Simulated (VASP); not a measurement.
# Si (Fd-3m) in VASP: G0W0 quasiparticle levels with PBEsol

Aim: the G0W0 quasiparticle levels of Si with PBEsol.

Everything below comes from runs of VASP 6.6.1. Logs are shortened: lines on timing, memory, paths and dates and some standing lists are left out, and cuts for length are marked.

### Step 1. The cell of the first run

The structure is cubic, space group Fd-3m (No. 227). The conventional cell has a = 5.379 Å, b = 5.379 Å, c = 5.379 Å, α = 90.00°, β = 90.00°, γ = 90.00°. Si (site symmetry -43m) has 4 Si at 2.33 Å within 3.1 Å.

### Step 2. G0W0 quasiparticle levels, PBEsol

POSCAR

```
Si
1.0
    0.0000000000      2.6896621261      2.6896621261
    2.6896621261      0.0000000000      2.6896621261
    2.6896621261      2.6896621261      0.0000000000
Si
2
Direct
    0.0000000000      0.0000000000      0.0000000000
    0.2500000000      0.2500000000      0.2500000000
```

INCAR.step1

```
ALGO = Normal
EDIFF = 1E-8
ENCUT = 500
GGA = PS
ISMEAR = 0
LASPH = T
LCHARG = F
LREAL = F
LWAVE = T
NELM = 80
PREC = Accurate
SIGMA = 0.01
```

INCAR.step2

```
ALGO = Exact
EDIFF = 1E-8
ENCUT = 500
GGA = PS
ISMEAR = 0
ISTART = 1
LASPH = T
LCHARG = F
LOPTICS = T
LREAL = F
LWAVE = T
NBANDS = 92
NELM = 1
PREC = Accurate
SIGMA = 0.01
```

INCAR.step3

```
ALGO = EVGW0
EDIFF = 1E-8
ENCUT = 500
ENCUTGW = 100.0
GGA = PS
ISMEAR = 0
ISTART = 1
LASPH = T
LCHARG = F
LREAL = F
LWAVE = F
NBANDS = 92
NBANDSGW = 12
NELMGW = 1
NOMEGA = 48
PREC = Accurate
PRECFOCK = Fast
SIGMA = 0.01
```

KPOINTS

```
k-points
0
Gamma
  4 4 4
```

Potentials or basis: VASP PAW PBE potentials, release 64 (Si_GW).

Started as:

```sh
> cat potpaw_PBE.64/Si_GW/POTCAR > POTCAR
> cp INCAR.step1 INCAR
> mpirun -np 1 vasp_std > vasp.out
> cp INCAR.step2 INCAR
> mpirun -np 1 vasp_std > vasp.out
> cp INCAR.step3 INCAR
> mpirun -np 1 vasp_std > vasp.out
```

OUTCAR:

```text
EDIFF = 1E-8
   ENCUT = 500
   ENCUTGW = 100.0
   GGA = PS
   ISMEAR = 0
   ISTART = 1
   LASPH = T
   LREAL = F
   NELMGW = 1
   PREC = Accurate
   PRECFOCK = Fast

 ion  position               nearest neighbor table
   1  0.000  0.000  0.000-   2 2.33   2 2.33   2 2.33   2 2.33
   2  0.250  0.250  0.250-   1 2.33   1 2.33   1 2.33   1 2.33

  LATTYP: Found a face centered cubic cell.
 ALAT       =     5.3793242522

  Lattice vectors:

 A1 = (   0.0000000000,   2.6896621261,   2.6896621261)
 A2 = (   2.6896621261,   0.0000000000,   2.6896621261)
 A3 = (   2.6896621261,   2.6896621261,   0.0000000000)

Analysis of symmetry for initial positions (statically):
=====================================================================
 Subroutine PRICEL returns:
 Original cell was already a primitive cell.

 Routine SETGRP: Setting up the symmetry group for a
 face centered cubic supercell.

 Subroutine GETGRP returns: Found 48 space group operations
 (whereof 24 operations were pure point group operations)
 out of a pool of 48 trial point group operations.

The static configuration has the point symmetry T_d .
 The point group associated with its full space group is O_h .

Analysis of symmetry for dynamics (positions and initial velocities):
=====================================================================
 Subroutine PRICEL returns:
 Original cell was already a primitive cell.

 Routine SETGRP: Setting up the symmetry group for a
 face centered cubic supercell.

 Subroutine GETGRP returns: Found 48 space group operations
 (whereof 24 operations were pure point group operations)
 out of a pool of 48 trial point group operations.

The dynamic configuration has the point symmetry T_d .
 The point group associated with its full space group is O_h .

 Subroutine INISYM returns: Found 48 space group operations
 (whereof 24 operations are pure point group operations),
 and found     1 'primitive' translations

----------------------------------------------------------------------------------------

                                     Primitive cell

  volume of cell :      38.9156

  direct lattice vectors                    reciprocal lattice vectors
     0.000000000  2.689662126  2.689662126    -0.185896955  0.185896955  0.185896955
     2.689662126  0.000000000  2.689662126     0.185896955 -0.185896955  0.185896955
     2.689662126  2.689662126  0.000000000     0.185896955  0.185896955 -0.185896955

  length of vectors
     3.803756657  3.803756657  3.803756657     0.321982972  0.321982972  0.321982972

  position of ions in fractional coordinates (direct lattice)
     0.000000000  0.000000000  0.000000000
     0.250000000  0.250000000  0.250000000

  ion indices of the primitive-cell ions
   primitive index   ion index
                 1           1
                 2           2

----------------------------------------------------------------------------------------

 KPOINTS: k-points

Automatic generation of k-mesh.
 Grid dimensions read from file:
 generate k-points for:    4    4    4

 Generating k-lattice:

  Cartesian coordinates                     Fractional coordinates (reciprocal lattice)
    -0.046474239  0.046474239  0.046474239     0.250000000  0.000000000  0.000000000
     0.046474239 -0.046474239  0.046474239     0.000000000  0.250000000  0.000000000
     0.046474239  0.046474239 -0.046474239     0.000000000  0.000000000  0.250000000

  Length of vectors
     0.080495743  0.080495743  0.080495743

  Shift w.r.t. Gamma in fractional coordinates (k-lattice)
     0.000000000  0.000000000  0.000000000

 Subroutine IBZKPT returns following result:
 ===========================================

 Found      8 irreducible k-points:

 Following reciprocal coordinates:
            Coordinates               Weight
  0.000000  0.000000  0.000000      1.000000
  0.250000  0.000000  0.000000      8.000000
  0.500000  0.000000  0.000000      4.000000
  0.250000  0.250000  0.000000      6.000000
  0.500000  0.250000  0.000000     24.000000
 -0.250000  0.250000  0.000000     12.000000
  0.500000  0.500000  0.000000      3.000000
 -0.250000  0.500000  0.250000      6.000000
   k-points           NKPTS =      8   k-points in BZ     NKDIM =     64   number of bands    NBANDS=     92
   number of dos      NEDOS =    301   number of ions     NIONS =      2
   total plane-waves  NPLWV =  21952
   dimension x,y,z NGX =    28 NGY =   28 NGZ =   28
   dimension x,y,z NGXF=    56 NGYF=   56 NGZF=   56
   ions per type =               2
   NGX,Y,Z   is equivalent  to a cutoff of  12.24, 12.24, 12.24 a.u.
   NGXF,Y,Z  is equivalent  to a cutoff of  24.48, 24.48, 24.48 a.u.
 SYSTEM =  unknown system
   PREC   = accura    normal or accurate (medium, high low for compatibility)
   ISTART =      1    job   : 0-new  1-cont  2-samecut
   ICHARG =      0    charge: 1-file 2-atom 10-const
   ISPIN  =      1    spin polarized calculation?
   LNONCOLLINEAR =      F non collinear calculations
   LSORBIT =      F    spin-orbit coupling
   LASPH  =      T    aspherical Exc in radial PAW
   ENCUT  =  500.0 eV  36.75 Ry    6.06 a.u.   6.94  6.94  6.94*2*pi/ulx,y,z
   NELM   =     60;   NELMIN=  2; NELMDL=  0     # of ELM steps
   EDIFF  = 0.1E-07   stopping-criterion for ELM
   LREAL  =      F    real-space projection
   EDIFFG = 0.1E-06   stopping-criterion for IOM
   NSW    =      0    number of steps for IOM
   IBRION =     -1    ionic relax: 0-MD 1-quasi-New 2-CG
   NFREE  =      0    steps in history (QN), initial steepest desc. (CG)
   ISIF   =      0    stress and relaxation
   ISYM   =      3    0-nonsym 1-usesym 2-fastsym
   POTIM  = 0.5000    time-step for ionic-motion
   TEBEG  =    0.0;   TEEND  =   0.0 temperature during run
   PSTRESS=    0.0 pullay stress
   NELECT =       8.0000    total number of electrons
   NUPDOWN=      -1.0000    fix difference up-down
   EMIN   =  10.00;   EMAX   =-10.00  energy-range for DOS
   EFERMI =   0.00;   METHOD = LEGACY
   ISMEAR =     0;   SIGMA  =   0.01  broadening in eV -4-tet -1-fermi 0-gaus
   EFERMI_NEDOS =   21; number of points for ismear=-14 and -15
   IALGO  =     38    algorithm
   IMIX   =      4    mixing-type and parameters
     AMIX     =   0.40;   BMIX     =  1.00
     AMIX_MAG =   1.60;   BMIX_MAG =  1.00
  volume/ion in A,a.u.               =      19.46       131.31
  Fermi-wavevector in a.u.,A,eV,Ry     =   0.966193  1.825840 12.701425  0.933528
  Thomas-Fermi vector in A             =   2.095973
   LORBIT       =      0    0 simple, 1 ext, 2 COOP (PROOUT), +10 PAW based schemes
   GGA     = PS    functional components
   LHFCALC =     T    Hartree Fock is set to
   PRECFOCK=fast      Normal, Fast or Accurate (Low or Medium for compatibility)
   ENCUT4O =  -1.0   cutoff for four orbital integrals eV
   NKREDX  =     1    reduce k-point grid by
   NKREDY  =     1    reduce k-point grid by
   NKREDZ  =     1    reduce k-point grid by
   AEXX    =    1.0000 exact exchange contribution
   HFSCREEN=    0.0000 screening length (either q_TF or 0.3 A-1)
   HFSCREENC=   0.0000 screening length for correlation (either q_TF or 0.3 A-1)
   ENCUTFOCK=  -1.0 apply spherical cutoff to Coloumb kernel
   IVDW    =     0    specifies the selected vdW correction
   LEPSILON=     F    determine dielectric tensor
   LRPA    =     F    only Hartree local field effects (RPA)
   LRPAFORCE           =     F    calculate RPA forces
   ENCUTGW             = 100.0    cutoff for response function in eV
   ENCUTGWSOFT         =  80.0    soft cutoff for Coulomb kernel in GW response function in eV
   ENCUTLF             =  -1.0    cutoff for local field effects
   NELMGW              =     1    number of iterations in solving QP/BSE equation
   NELMHF              =     1    number of iterations in the inner HF iteration
   NKREDLFX            =     1    NKREDLFY  =   1   NKREDLFZ  =   1
 non-spin polarized calculation
 Gauss-broadening in eV      SIGMA  =   0.01
  energy-cutoff  :      500.00
  volume of cell :       38.92
 maximum number of plane-waves:       998
  NGX = 16; NGY = 16; NGZ = 16
   NGX = 13   NGY = 13   NGZ = 13
 maximum number of plane-waves:        92
 NGX is ok and might be reduce to    14

 QP shifts <psi_nk| G(iteration)W_0 |psi_nk>: iteration 1
 for sc-GW calculations column KS-energies equals QP-energies in previous step
 and V_xc(KS)=  KS-energies - (<T + V_ion + V_H > + <T+V_H+V_ion>^1  + <V_x>^1)

 k-point   1 :       0.0000    0.0000    0.0000
  band No.  KS-energies  QP-energies   sigma(KS)   V_xc(KS)     V^pw_x(r,r')   Z            occupation Imag(sigma)

      1      -6.4514      -6.8661     -11.1396     -10.5306     -17.5889       0.6810       2.0000       1.2794
      2       5.7500       5.3670     -11.9850     -11.4798     -13.0749       0.7582       2.0000       0.1010
      3       5.7500       5.3670     -11.9850     -11.4798     -13.0749       0.7582       2.0000       0.1010
      4       5.7500       5.3670     -11.9850     -11.4798     -13.0749       0.7582       2.0000       0.1010
      5       8.2605       8.4991      -9.9154     -10.2325      -5.6444       0.7525       0.0000      -0.0661
      6       8.2605       8.4991      -9.9154     -10.2325      -5.6444       0.7525       0.0000      -0.0661
      7       8.2605       8.4991      -9.9154     -10.2325      -5.6444       0.7525       0.0000      -0.0661
      8       9.3946       9.7682     -10.5981     -11.0950      -5.7223       0.7519       0.0000      -0.0852
      9      13.4324      13.7647      -9.7103     -10.1560      -4.2586       0.7458       0.0000      -0.2151
     10      13.4324      13.7647      -9.7103     -10.1560      -4.2586       0.7458       0.0000      -0.2151
     11      13.5606      13.6130      -8.1051      -8.1734      -2.6906       0.7673       0.0000      -0.2933
     12      16.9156      16.9517      -8.5745      -8.6218      -2.3007       0.7614       0.0000      -0.6017

 k-point   2 :       0.2500    0.0000    0.0000
  band No.  KS-energies  QP-energies   sigma(KS)   V_xc(KS)     V^pw_x(r,r')   Z            occupation Imag(sigma)

      1      -5.6271      -6.0444     -11.2244     -10.6069     -17.3201       0.6757       2.0000       1.1319
      2       1.7329       1.2995     -11.3775     -10.7807     -13.8382       0.7263       2.0000       0.1806
      3       4.9621       4.5689     -11.7703     -11.2473     -13.0424       0.7517       2.0000       0.1079
      4       4.9621       4.5689     -11.7703     -11.2473     -13.0424       0.7517       2.0000       0.1079
      5       7.7953       8.0332      -9.9829     -10.2965      -5.7326       0.7587       0.0000      -0.0509
      6       9.2137       9.4637      -9.9350     -10.2660      -5.3958       0.7555       0.0000      -0.0907
      7       9.2137       9.4637      -9.9350     -10.2660      -5.3958       0.7555       0.0000      -0.0907
      8      12.8223      13.1051     -10.2333     -10.6174      -4.6823       0.7362       0.0000      -0.2315
      9      12.8718      13.1218      -9.4601      -9.7949      -4.0678       0.7469       0.0000      -0.2328
     10      12.8718      13.1218      -9.4601      -9.7949      -4.0678       0.7469       0.0000      -0.2328
     11      14.6130      14.6596      -8.2767      -8.3385      -2.5510       0.7547       0.0000      -0.3608
     12      17.5898      17.7123      -8.9414      -9.1067      -2.7090       0.7414       0.0000      -0.5734
[... 68 lines left out ...]
      1      -2.1821      -2.6020     -11.5290     -10.9280     -16.0816       0.6986       2.0000       0.5879
      2      -2.1821      -2.6020     -11.5290     -10.9280     -16.0816       0.6986       2.0000       0.5879
      3       2.7885       2.3211     -11.3904     -10.7536     -13.5181       0.7341       2.0000       0.1335
      4       2.7885       2.3211     -11.3904     -10.7536     -13.5181       0.7341       2.0000       0.1335
      5       6.2599       6.3905      -9.0224      -9.1913      -5.1197       0.7731       0.0000      -0.0446
      6       6.2599       6.3905      -9.0224      -9.1913      -5.1197       0.7731       0.0000      -0.0446
      7      16.0456      16.3134     -10.5075     -10.8762      -3.6894       0.7263       0.0000      -0.5615
      8      16.0456      16.3134     -10.5075     -10.8762      -3.6894       0.7263       0.0000      -0.5615
      9      16.7598      17.0272     -10.3036     -10.6633      -4.0233       0.7433       0.0000      -0.5625
     10      16.7598      17.0272     -10.3036     -10.6633      -4.0233       0.7433       0.0000      -0.5625
     11      18.3267      18.5986      -9.9044     -10.2649      -3.3261       0.7540       0.0000      -0.7398
     12      18.3267      18.5986      -9.9044     -10.2649      -3.3261       0.7540       0.0000      -0.7398

 k-point   8 :      -0.2500    0.5000    0.2500
  band No.  KS-energies  QP-energies   sigma(KS)   V_xc(KS)     V^pw_x(r,r')   Z            occupation Imag(sigma)

      1      -1.9971      -2.4052     -11.6430     -11.0570     -16.1456       0.6964       2.0000       0.5705
      2      -1.9971      -2.4052     -11.6430     -11.0570     -16.1456       0.6964       2.0000       0.5705
      3       1.7016       1.2381     -10.7577     -10.1255     -12.9882       0.7332       2.0000       0.1580
      4       1.7016       1.2381     -10.7577     -10.1255     -12.9882       0.7332       2.0000       0.1580
      5       9.9071      10.0730      -9.5914      -9.8100      -5.0031       0.7587       0.0000      -0.1095
      6       9.9071      10.0730      -9.5914      -9.8100      -5.0031       0.7587       0.0000      -0.1095
      7      10.7769      11.0525      -9.8665     -10.2370      -4.6937       0.7438       0.0000      -0.1569
      8      10.7769      11.0525      -9.8665     -10.2370      -4.6937       0.7438       0.0000      -0.1569
      9      16.4480      16.7314     -10.4473     -10.8341      -3.8939       0.7326       0.0000      -0.5608
     10      16.4480      16.7314     -10.4473     -10.8341      -3.8939       0.7326       0.0000      -0.5608
     11      18.9564      19.2553     -10.1978     -10.6019      -3.4055       0.7397       0.0000      -0.7767
     12      18.9564      19.2553     -10.1978     -10.6019      -3.4055       0.7397       0.0000      -0.7767
```

Wall time 37 s (1 thread of Intel Xeon 6975P-C (Granite Rapids), shared host); peak memory 0.34 GiB.

What came out:

- Quasiparticle gap: 1.02 eV
- Least direct quasiparticle gap: 3.13 eV
- Band gap of the starting levels on the mesh: 0.51 eV
- Least direct gap of the starting levels on the mesh: 2.51 eV

Caveat: the k points lie up to 0.51 Å⁻¹ apart; screening cutoff and mesh are small and nothing is extrapolated, so the quasiparticle values aren't converged.

A second look at the settings:

There is a warning in the output of the VASP run above:

```
Automatic setting of frequency mesh for GW failed. Frequency mesh
properly not suitable for determining QP energies. Consider
increasing number of kpoints.
```

The frequency grid, with NOMEGA = 48 and OMEGAMAX left to VASP, is too coarse for a Kohn–Sham gap of 0.51 eV. The warning speaks of k-points, but it appears when OMEGAMAX/NOMEGA is more than about half the Kohn–Sham gap, and a denser frequency grid ends it on the same k mesh.

The run was repeated with these lines in the INCAR, all else as before:

```
NOMEGA = 128
OMEGAMAX = 30
```

The warning no longer appears. A third run, with NOMEGA = 224, tests whether that is enough.

|  | first run | second run | third run |
| --- | --- | --- | --- |
| quasiparticle gap (eV) | 1.02 | 1.02 | 1.02 |
| least direct quasiparticle gap (eV) | 3.13 | 3.12 | 3.12 |

Here the coarse grid did no harm to the gap, which could only be known by checking. The k mesh, the bands and the response cutoff are unchanged, so this says nothing about their convergence.

All runs used VASP 6.6.1, the later ones in a build with local bug fixes that don't change this comparison. The second took 63 s on one core of an Intel Xeon Platinum 8259CL, on a shared host.
